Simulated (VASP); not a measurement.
# C (R-3m): band edges, masses and strain, part 2 of 7

The runs below take C at its given cell and follow the band edges through several levels. The start is a cell from a database of measured crystal structures.

VASP 6.6.1, plane waves and PAW; the level of theory is named at each step.

So far, least gap on mesh and path (eV): step 3 (bands on a dense mesh) 0.0547.

The database entry behind the starting cell is an old determination (1942), so it need not match the best structure at ambient conditions.

## Step 4: Effective masses

Level of this step: PBEsol; plane waves and PAW (C) (VASP).

Masses follow from the curvature at each edge; two step lengths test the parabola and the numerical noise.

INCAR

```
SYSTEM = C
PREC = Accurate
ENCUT = 520
EDIFF = 1E-08
NELM = 100
ISMEAR = 0
SIGMA = 0.02
LREAL = .FALSE.
ALGO = Normal
GGA = PS
NBANDS = 10
LORBIT = 11
LWAVE = .FALSE.
LCHARG = .FALSE.
KPAR = 4
```

POSCAR

```
C
1.0
    1.2280288660      0.7090027960      3.3470110000
   -1.2280288660      0.7090027960      3.3470110000
    0.0000000000     -1.4180055920      3.3470110000
C
2
Direct
    0.8333786710      0.8333786710      0.8333786710
    0.1666213290      0.1666213290      0.1666213290
```

KPOINTS

```
Automatic mesh
0
Gamma
14 14 14
0 0 0
```

KPOINTS_OPT

```
points round the band edges
26
Reciprocal
  0.5000000000   0.1538465900  -0.1538465900 1
  0.5000000000   0.1538465900  -0.1538465900 1
  0.4984364251   0.1554101649  -0.1538465900 1
  0.5015635749   0.1522830151  -0.1538465900 1
  0.4990972696   0.1529438596  -0.1520411292 1
  0.5009027304   0.1547493204  -0.1556520508 1
  0.4957384532   0.1495850432  -0.1581081368 1
  0.5042615468   0.1581081368  -0.1495850432 1
  0.4941365941   0.1597099959  -0.1538465900 1
  0.5058634059   0.1479831841  -0.1538465900 1
  0.4966147610   0.1504613510  -0.1470761120 1
  0.5033852390   0.1572318290  -0.1606170680 1
  0.4840191996   0.1378657896  -0.1698273904 1
  0.5159808004   0.1698273904  -0.1378657896 1
  0.4984364251   0.1554101649  -0.1538465900 1
  0.5015635749   0.1522830151  -0.1538465900 1
  0.4990972696   0.1529438596  -0.1520411292 1
  0.5009027304   0.1547493204  -0.1556520508 1
  0.4957384532   0.1495850432  -0.1581081368 1
  0.5042615468   0.1581081368  -0.1495850432 1
  0.4941365941   0.1597099959  -0.1538465900 1
  0.5058634059   0.1479831841  -0.1538465900 1
  0.4966147610   0.1504613510  -0.1470761120 1
  0.5033852390   0.1572318290  -0.1606170680 1
  0.4840191996   0.1378657896  -0.1698273904 1
  0.5159808004   0.1698273904  -0.1378657896 1
```

Potentials, in the order of the species: C (PBE family, release 64).

Run with:

```console
mpirun -np 4 vasp_std
```

The log of the run:

```text
[... set-up lines as in an earlier step ...]
 entering main loop
       N       E                     dE             d eps       ncg     rms          rms(c)
DAV:   1     0.566255764107E+01    0.56626E+01   -0.46515E+03  5900   0.730E+02
DAV:   2    -0.198989832103E+02   -0.25562E+02   -0.24220E+02  7860   0.135E+02
DAV:   3    -0.204852379523E+02   -0.58625E+00   -0.58506E+00  7146   0.180E+01
[... 8 lines left out ...]
DAV:  12    -0.192817090338E+02   -0.22249E-06   -0.40215E-07  6454   0.470E-03    0.119E-03
DAV:  13    -0.192817089904E+02    0.43440E-07   -0.62531E-08  7214   0.165E-03    0.486E-04
DAV:  14    -0.192817089893E+02    0.11363E-08   -0.17224E-09  3802   0.308E-04
   1 F= -.19281709E+02 E0= -.19281709E+02  d E =-.838986E-51
 Start KPOINTS_OPT (optional k-point list driver)
k-point batch [1-26\26]
       N       E                     dE             ncg
DAV:   1     0.180327680058E+04   -0.12137E+05      528
DAV:   2     0.126448076389E+04   -0.53880E+03      594
DAV:   3     0.125054886908E+04   -0.13932E+02      702
DAV:   4     0.125049529432E+04   -0.53575E-01      650
DAV:   5     0.125049508253E+04   -0.21179E-03      688
DAV:   6     0.125049508123E+04   -0.12953E-05      700
DAV:   7     0.125049508123E+04   -0.93632E-09      694
```

Run time: 26 s. Hardware: 4 MPI ranks of AMD EPYC 7R43, shared host; peak memory 0.66 GiB.

OUTCAR, selected parts (step 4):

```text
The static configuration has the point symmetry D_3d.

 Found    288 irreducible k-points:

   NELECT =       8.0000    total number of electrons

 E-fermi :   4.6222

  Total        0.2744594      0.2744594      0.1538200      0.0000000     -0.0000000      0.0000000
  in kB       25.1491751     25.1491751     14.0947838      0.0000000     -0.0000000      0.0000000
  external PRESSURE =      21.4643780 kB  Pullay stress =       0.0000000 kB

 POSITION                                       TOTAL-FORCE (eV/Angst)
 -----------------------------------------------------------------------------------
      0.00000      0.00000      8.36798         0.000000     -0.000000     -0.000760
      0.00000      0.00000      1.67305         0.000000      0.000000      0.000760
 -----------------------------------------------------------------------------------
    total drift:                                0.000000      0.000000     -0.000000

  FREE ENERGIE OF THE ION-ELECTRON SYSTEM (eV)
  ---------------------------------------------------
  free  energy   TOTEN  =       -19.2817089893 eV

  energy  without entropy=      -19.2817089893  energy(sigma->0) =      -19.28170899

[... 16 parts as in an earlier step ...]
```

Numbers from this step:

```yaml
scf_cycles: 14
bands: 10
irreducible_k_points: 288
fermi_energy: 4.622 eV
pressure: 2.146 GPa
```

Central differences; holes have negative curvature. Effective masses along the Cartesian axes:

```
edge  band from the gap  direction  step (Å⁻¹)  mass (electron masses)
 VBM                 -1          x       0.008                -0.01081
 VBM                 -1          y       0.008                -0.01247
 VBM                 -1          z       0.008                 -0.1285
 VBM                 -1          x        0.03                -0.02487
 VBM                 -1          y        0.03                -0.02451
 VBM                 -1          z        0.03                 -0.1693
 CBM                  1          x       0.008                 0.01085
 CBM                  1          y       0.008                 0.01253
 CBM                  1          z       0.008                  0.1305
 CBM                  1          x        0.03                 0.02507
 CBM                  1          y        0.03                 0.02472
 CBM                  1          z        0.03                   0.173
```

The run ends at a pressure of 2.15 GPa, with forces up to 7.6e-4 eV/Å.

## Step 5: Bands on the mesh of the strain series

The unstrained gap is taken on the mesh of the strained cells, so that mesh errors cancel.

INCAR

```
SYSTEM = C
PREC = Accurate
ENCUT = 520
EDIFF = 1E-06
NELM = 100
ISMEAR = 0
SIGMA = 0.02
LREAL = .FALSE.
ALGO = Normal
GGA = PS
NBANDS = 16
LORBIT = 11
LWAVE = .FALSE.
LCHARG = .FALSE.
KPAR = 4
ISIF = 2
```

POSCAR is that of step 4.

KPOINTS is that of step 4.

KPOINTS_OPT

```
Line mode
16
Line-mode
Reciprocal
  0.00000000   0.00000000   0.00000000 GAMMA
  0.50000000   0.00000000   0.00000000 L

  0.50000000   0.00000000   0.00000000 L
  0.50000000   0.19658176  -0.19658176 B1

  0.80341824   0.50000000   0.19658176 B
  0.50000000   0.50000000   0.50000000 Z

  0.50000000   0.50000000   0.50000000 Z
  0.00000000   0.00000000   0.00000000 GAMMA

  0.00000000   0.00000000   0.00000000 GAMMA
  0.34829088   0.00000000  -0.34829088 X

  0.65170912   0.34829088   0.00000000 Q
  0.50000000   0.50000000   0.00000000 F

  0.50000000   0.50000000   0.00000000 F
  0.65170912   0.65170912   0.19658176 P1

  0.65170912   0.65170912   0.19658176 P1
  0.50000000   0.50000000   0.50000000 Z

  0.50000000   0.00000000   0.00000000 L
  0.80341824   0.34829088   0.34829088 P
```

Run with:

```console
mpirun -np 4 vasp_std
```

The log of the run:

```text
[... set-up lines as in an earlier step ...]
 entering main loop
       N       E                     dE             d eps       ncg     rms          rms(c)
DAV:   1     0.586685549577E+01    0.58669E+01   -0.41973E+03  9408   0.457E+02
DAV:   3    -0.204863529962E+02   -0.48587E+00   -0.48551E+00 10528   0.119E+01
DAV:   4    -0.204873920414E+02   -0.10390E-02   -0.10390E-02 11928   0.695E-01
DAV:   5    -0.204873950516E+02   -0.30102E-05   -0.30102E-05 10528   0.333E-02    0.645E+00
DAV:   6    -0.195699117284E+02    0.91748E+00   -0.53887E-01 10656   0.350E+00    0.371E+00
DAV:   7    -0.192798902644E+02    0.29002E+00   -0.65002E-01 11328   0.386E+00    0.979E-01
DAV:   8    -0.192822113741E+02   -0.23211E-02   -0.24010E-02 10496   0.759E-01    0.154E-01
DAV:   9    -0.192816605271E+02    0.55085E-03   -0.10210E-03 11128   0.148E-01    0.441E-02
DAV:  10    -0.192817081867E+02   -0.47660E-04   -0.76379E-05 11440   0.476E-02    0.174E-02
DAV:  11    -0.192817088790E+02   -0.69228E-06   -0.19422E-06 11584   0.602E-03
   1 F= -.19281709E+02 E0= -.19281709E+02  d E =-.108515E-27
 Start KPOINTS_OPT (optional k-point list driver)
k-point batch [1-144\144]
       N       E                     dE             ncg
DAV:   1    -0.412632267631E+03   -0.47042E+05     4696
DAV:   2    -0.399167417514E+04   -0.35790E+04     6376
DAV:   3    -0.405687565555E+04   -0.65201E+02     5088
DAV:   4    -0.405698430124E+04   -0.10865E+00     5864
DAV:   5    -0.405698453778E+04   -0.23654E-03     5072
DAV:   6    -0.405698453840E+04   -0.62061E-06     5120
```

Run time: 37 s. Hardware: 4 MPI ranks; peak memory 0.81 GiB.

Parts of OUTCAR (step 5):

```text
   k-points           NKPTS =    288   k-points in BZ     NKDIM =    288   number of bands    NBANDS=     16

   NELECT =       8.0000    total number of electrons

 E-fermi :   4.5619

 k-point     1 :       0.0000    0.0000    0.0000
  band No.  band energies     occupation
      1     -15.0200      2.00000
      2      -1.9470      2.00000
      3       1.7393      2.00000
      4       1.7393      2.00000
      5       8.7098      0.00000
      6      13.1168      0.00000
      7      13.1168      0.00000
      8      16.1797      0.00000
      9      17.7016      0.00000
    ...

  Total        0.2735468      0.2735468      0.1537431      0.0000000     -0.0000000     -0.0000000
  in kB       25.0655563     25.0655563     14.0877388      0.0000000     -0.0000000     -0.0000000
  external PRESSURE =      21.4062838 kB  Pullay stress =       0.0000000 kB

 POSITION                                       TOTAL-FORCE (eV/Angst)
 -----------------------------------------------------------------------------------
      0.00000      0.00000      8.36798         0.000000     -0.000000     -0.000781
      0.00000      0.00000      1.67305         0.000000      0.000000      0.000781
 -----------------------------------------------------------------------------------
    total drift:                                0.000000      0.000000     -0.000000

  FREE ENERGIE OF THE ION-ELECTRON SYSTEM (eV)
  ---------------------------------------------------
  free  energy   TOTEN  =       -19.2817088790 eV

  energy  without entropy=      -19.2817088790  energy(sigma->0) =      -19.28170888

[... 8 parts as in an earlier step ...]

[... 8 further parts left out ...]
```

This step gave:

| Quantity | Value |
| --- | --- |
| SCF cycles | 11 |
| bands | 16 |
| Fermi energy | 4.562 eV |
| pressure | 2.141 GPa |
| least gap on mesh and path | 0.1435 eV |
| least direct gap on mesh and path | 0.1435 eV |
| valence top at k | 0.5, 0.1573, -0.1573 |
| conduction bottom at k | 0.5, 0.1573, -0.1573 |
| least direct gap at k | 0.5, 0.1573, -0.1573 |

The electronic bands at the labelled points (eV, zero at the valence-band top; v1 is the highest filled band, c1 the lowest empty one):

```
          point      v3      v2     v1    c1     c2
              Γ   -6.58   -2.90  -2.90  4.08   8.48
0.53 of the way   -7.77   -5.10  -4.86  6.42   6.94
              L  -13.27   -6.31  -1.96  2.04   7.75
0.53 of the way  -12.63   -8.93  -1.02  1.33  10.72
             B1  -11.88  -10.29  -1.40  1.30  10.53
      jump to B  -11.88  -10.29  -1.40  1.30  10.53
0.47 of the way   -7.50   -6.36  -6.22  6.96   9.94
              Z   -8.62   -2.91  -2.91  8.43   8.43
0.47 of the way   -7.81   -2.91  -2.91  7.06   8.45
              Γ   -6.58   -2.90  -2.90  4.08   8.48
0.53 of the way   -8.30   -6.94  -3.87  5.37   7.09
              X  -12.31  -10.50  -0.70  0.66  10.56
      jump to Q  -12.31  -10.50  -0.70  0.66  10.56
0.47 of the way  -12.80   -8.14  -2.13  1.28   9.70
              F  -13.18   -6.37  -2.70  1.30   7.34
0.47 of the way  -13.02   -6.35  -2.84  1.54   7.36
             P1  -12.60   -6.31  -3.18  2.21   7.46
0.47 of the way   -7.16   -6.91  -4.89  7.74   8.20
              Z   -8.62   -2.91  -2.91  8.43   8.43
      jump to L  -13.27   -6.31  -1.96  2.04   7.75
0.53 of the way  -13.05   -6.31  -2.53  2.25   7.64
              P  -12.60   -6.31  -3.18  2.21   7.46
```

The electronic bands as a text plot (rows in eV, shown from -8.0 to 6.1 only; labels by their first letter):

```
    5.8 |                 +              +              +
    5.3 |   + +                    +    + +
    4.7 | ++                           +               +
    4.1 |+     +         +          +++    +
    3.5 |
    2.9 |       +       +                             +
    2.3 |        +                          +        +       ++++
    1.7 |         ++                         +
    1.1 |           +  +                        +++++
    0.5 |            ++                        +
    0.0 |                                     +
   -0.6 |            **                        *
   -1.2 |           *  *                     *
   -1.8 |        ***                        *   *            *
   -2.4 |       *                                ***          **
   -3.0 |*              *      ********    *        **      *   *
   -3.6 | **   *              *       **  *           *    *
   -4.2 |  ** *          *   **        *                  **
   -4.8 |    *              **          **             * *
   -5.3 |   **                          **              * *
   -5.9 |  ** ***         ***          **             ***
   -6.5 |**      **        *        ***  *         ***       ****
   -7.1 |                 * *      *      *       *      *
   -7.7 |    *     *       *      *        *              *
         Γ       L    B|B       Z    Γ        X|Q  F P      Z|L P
```

On this path the gap is direct, 0.14 eV, with the valence top between L and B1 and the conduction bottom between L and B1.

## Step 6: Strained cell, atoms relaxed, strain hydrostatic -0.5 %

Strain can move atoms inside the cell where symmetry leaves them free, so a relaxation comes before the gap is read.

Edit INCAR of step 5 so:

```diff
@@ -10,3 +10,3 @@
 GGA = PS
-NBANDS = 16
+NBANDS = 10
 LORBIT = 11
@@ -15,2 +15,5 @@
 KPAR = 4
+IBRION = 2
+NSW = 30
 ISIF = 2
+EDIFFG = -0.003
```

POSCAR

```
C
1.0
    1.2218887217      0.7054577820      3.3302759450
   -1.2218887217      0.7054577820      3.3302759450
    0.0000000000     -1.4109155640      3.3302759450
C
2
Direct
    0.8333786710      0.8333786710      0.8333786710
    0.1666213290      0.1666213290      0.1666213290
```

KPOINTS is that of step 5.

Run with:

```console
mpirun -np 4 vasp_std
```

The log of the run:

```text
[... set-up lines as in an earlier step ...]
 entering main loop
       N       E                     dE             d eps       ncg     rms          rms(c)
DAV:   1     0.535900820269E+01    0.53590E+01   -0.46080E+03  5928   0.731E+02
DAV:   2    -0.199453625260E+02   -0.25304E+02   -0.23807E+02  7936   0.134E+02
DAV:   3    -0.205339226517E+02   -0.58856E+00   -0.58734E+00  7142   0.177E+01
[... 5 lines left out ...]
DAV:   9    -0.192744061454E+02    0.21529E-03   -0.53863E-04  6726   0.156E-01    0.602E-02
DAV:  10    -0.192744520134E+02   -0.45868E-04   -0.11451E-04  6430   0.775E-02    0.280E-02
DAV:  11    -0.192744510556E+02    0.95780E-06   -0.53977E-06  6934   0.142E-02
   1 F= -.19274451E+02 E0= -.19274451E+02  d E =-.192745E+02
 curvature:   0.00 expect dE= 0.000E+00 dE for cont linesearch  0.000E+00
 trial: gam= 0.00000 g(F)=  0.990E-08 g(S)=  0.000E+00 ort = 0.000E+00 (trialstep = 0.100E+01)
 search vector abs. value=  0.100E-07
 reached required accuracy - stopping structural energy minimisation
```

It took 20 s on 4 MPI ranks; peak memory 0.54 GiB.

From OUTCAR (step 6):

```text
   ENCUT  =  520.0 eV  38.22 Ry    6.18 a.u.   6.72  6.72  6.72*2*pi/ulx,y,z

   NELECT =       8.0000    total number of electrons

 E-fermi :   4.6474

 k-point     1 :       0.0000    0.0000    0.0000
  band No.  band energies     occupation
      1     -15.0097      2.00000
      2      -1.8913      2.00000
      3       1.8835      2.00000
      4       1.8835      2.00000
      5       8.8264      0.00000
      6      13.3546      0.00000
      7      13.3546      0.00000
      8      16.4975      0.00000
      9      18.1879      0.00000
    ...

  Total        0.9786984      0.9786984      0.1648841      0.0000000      0.0000000      0.0000000
  in kB       91.0385449     91.0385448     15.3375186      0.0000000      0.0000000      0.0000000
  external PRESSURE =      65.8048694 kB  Pullay stress =       0.0000000 kB

 POSITION                                       TOTAL-FORCE (eV/Angst)
 -----------------------------------------------------------------------------------
      0.00000      0.00000      8.32614         0.000000     -0.000000     -0.000320
      0.00000      0.00000      1.66469         0.000000      0.000000      0.000320
 -----------------------------------------------------------------------------------
    total drift:                                0.000000      0.000000     -0.000000

  FREE ENERGIE OF THE ION-ELECTRON SYSTEM (eV)
  ---------------------------------------------------
  free  energy   TOTEN  =       -19.2744510556 eV

  energy  without entropy=      -19.2744510556  energy(sigma->0) =      -19.27445106

[... 4 parts as in an earlier step ...]

[... 13 further parts left out ...]
```

CONTCAR:

```
C
   1.00000000000000
     1.2218887217000001    0.7054577820000000    3.3302759449999999
    -1.2218887217000001    0.7054577820000000    3.3302759449999999
     0.0000000000000000   -1.4109155640000000    3.3302759449999999
  C
     2
Direct
     0.8333786709999984    0.8333786709999984    0.8333786709999984
     0.1666213290000016    0.1666213290000016    0.1666213290000016
```

Hardly anything moved in the relaxation; the energy changed by under 0.2 meV an atom.

This step gave:

```yaml
bands: 10
free_energy_toten: -19.27 eV
fermi_energy: 4.647 eV
pressure: 6.580 GPa
valence_top_at_k: -0.1429, 0.5, 0.1429
conduction_bottom_at_k: -0.1429, 0.5, 0.1429
least_direct_gap_at_k: -0.1429, 0.5, 0.1429
gap_on_the_k_mesh: 0.6632 eV
least_direct_gap_on_the_k_mesh: 0.6632 eV
```

## A check: a gap that belongs to the k mesh

The gap of the band run in step 5 is read on a 14×14×14 mesh and the further points of KPOINTS_OPT. A mesh only samples the bands, so where they touch or overlap between its points it shows a gap that is too wide, or isn't there at all.

The rerun has a denser mesh, with multiples of six so that it holds the zone's halves and thirds. Changes to INCAR:

```diff
-KPAR = 4
+KPAR = 1
```

KPOINTS:

```
Automatic mesh
0
Gamma
66 66 66
0 0 0
```

Started by `mpirun -np 16 vasp_std`, its self-consistent cycle, ahead of the band path, ends with:

```text
DAV:   9    -0.192812540646E+02    0.28376E-04   -0.24061E-04******   0.628E-02    0.379E-02
DAV:  10    -0.192813089014E+02   -0.54837E-04   -0.64876E-05******   0.349E-02    0.151E-02
DAV:  11    -0.192813087628E+02    0.13858E-06   -0.79857E-07******   0.407E-03
   1 F= -.19281309E+02 E0= -.19281309E+02  d E =-.831450E-10
```

The runs of the test:

| run | k mesh | gap (eV) | wall time |
| --- | --- | --- | --- |
| first run | 14×14×14 | 0.143 | 37 s |
| the same again | 14×14×14 | 0.143 | 8.6 s |
| test | 24×24×24 | 0.143 | 35 s |
| test | 42×42×42 | 0.089 | 2.7 min |
| rerun | 66×66×66 | 0.110 | 30 min |

The first run was on 4 MPI ranks of AMD EPYC 7R43 (Zen 3), shared host. The new runs used another build of VASP 6.6.1, on 16 MPI ranks of AMD EPYC (Zen 3) in a virtual machine, shared host.

The same test was made on these other runs of the study:

| run | quantity | first | rerun | wall time, on various hosts |
| --- | --- | --- | --- | --- |
| PBEsol band run, 18×18×18 mesh, rerun on 54×54×54 | gap (eV) | 0.055 | 0.055 | 71 s (4 ranks) → 22 min (16 ranks) |
| PBEsol run, 14×14×14 mesh (step 4), rerun on 66×66×66 | gap (eV) | 0.048 | 0.048 | 26 s (4 ranks) → 5.8 min (8 ranks) |

The gap goes from 0.143 to 0.110 eV (-23.4 %).

The new values don't simply replace the first ones:

- PBEsol band run, 14×14×14 mesh (step 5). The gap doesn't fall steadily, since each mesh samples other points. Every value is only an upper bound, and the bands may well touch.

## Rerun: a gap that belongs to the k points

The gap of the effective-mass run in step 4 is read on a 14×14×14 mesh and some extra points. That only samples the bands. Where the band edges lie between the points the gap comes out too wide, and bands that touch or cross can seem to have a gap. VASP doesn't warn of that.

Below, "first run" is the effective-mass run in step 4. The reruns are single points on the cell at which that run ended, with a narrow smearing, on meshes that are multiples of six and so hold the zone's halves and thirds. KPOINTS_OPT then adds 5×5×5 grids round the band edges found so far. The grids follow the edges, and get three times finer whenever they enclose them. Changes from the first run's INCAR to the rerun's:

```diff
-SIGMA = 0.02
+SIGMA = 0.01
```

The rerun's KPOINTS:

```
Automatic mesh
0
Gamma
30 30 30
0 0 0
```

The runs side by side ("none" means an overlap, or a gap under 0.02 eV):

| run | k mesh | extra k points | gap (eV) | wall time |
| --- | --- | --- | --- | --- |
| first run | 14×14×14 | 26 | 0.048 | 26 s on 4 ranks |
| the same again | 14×14×14 | 26 | 0.048 | 12 s on 4 ranks |
| test | 24×24×24 | 0 | 0.589 | 66 s on 4 ranks |
| test | 30×30×30 | 0 | 0.383 | 98 s on 4 ranks |
| test | 30×30×30 | 250 | 0.040 | 2.3 min on 4 ranks |
| test | 30×30×30 | 125 | 0.023 | 1.9 min on 4 ranks |
| test | 30×30×30 | 125 | 0.022 | 2.9 min on 4 ranks |
| rerun | 30×30×30 | 125 | none | 64 s on 4 ranks |

The first run was on 4 MPI ranks of AMD EPYC 7R43 (Zen 3), shared host. The later ones used another build of VASP 6.6.1, on AMD EPYC (Zen 3, Zen 4 and Zen 5) in virtual machines on shared hosts, so their times compare only roughly.

The gap of 0.048 eV came from the sampling. With PBEsol, this cell of C has none above 0.02 eV: its bands overlap, touch or nearly touch, so at this level it is a metal or semimetal for practical purposes. Where the text above gives it a gap or calls it not metallic, that holds for the sampled points alone. Effective masses, band edges and slopes of the gap taken at those points don't describe real band edges. Any other gap in this study is an upper bound in the same way, and wasn't redone in this section.

(Part 2 of 7 ends here.)

[Lines on the potential files, build, host, timing and source positions are cut from VASP's logs without a mark.]

[Logs are printed without paths, hosts, clocks, repeated set-up lines and the standing remarks that a program may print on its own settings, such as how far it seeks lower states.]

[Hosts, paths, dates, database ids (printed as entryN), source tags and the programs' standing remarks are cut or masked in the printed files.]

[In band tables of VASP the shares of atoms and orbitals are scaled to a sum of 1 inside the atoms' spheres.]

[Gaps and slopes under strain along one axis are those of the sampled path and mesh points; where strain splits equal valleys, another of them can be the edge.]
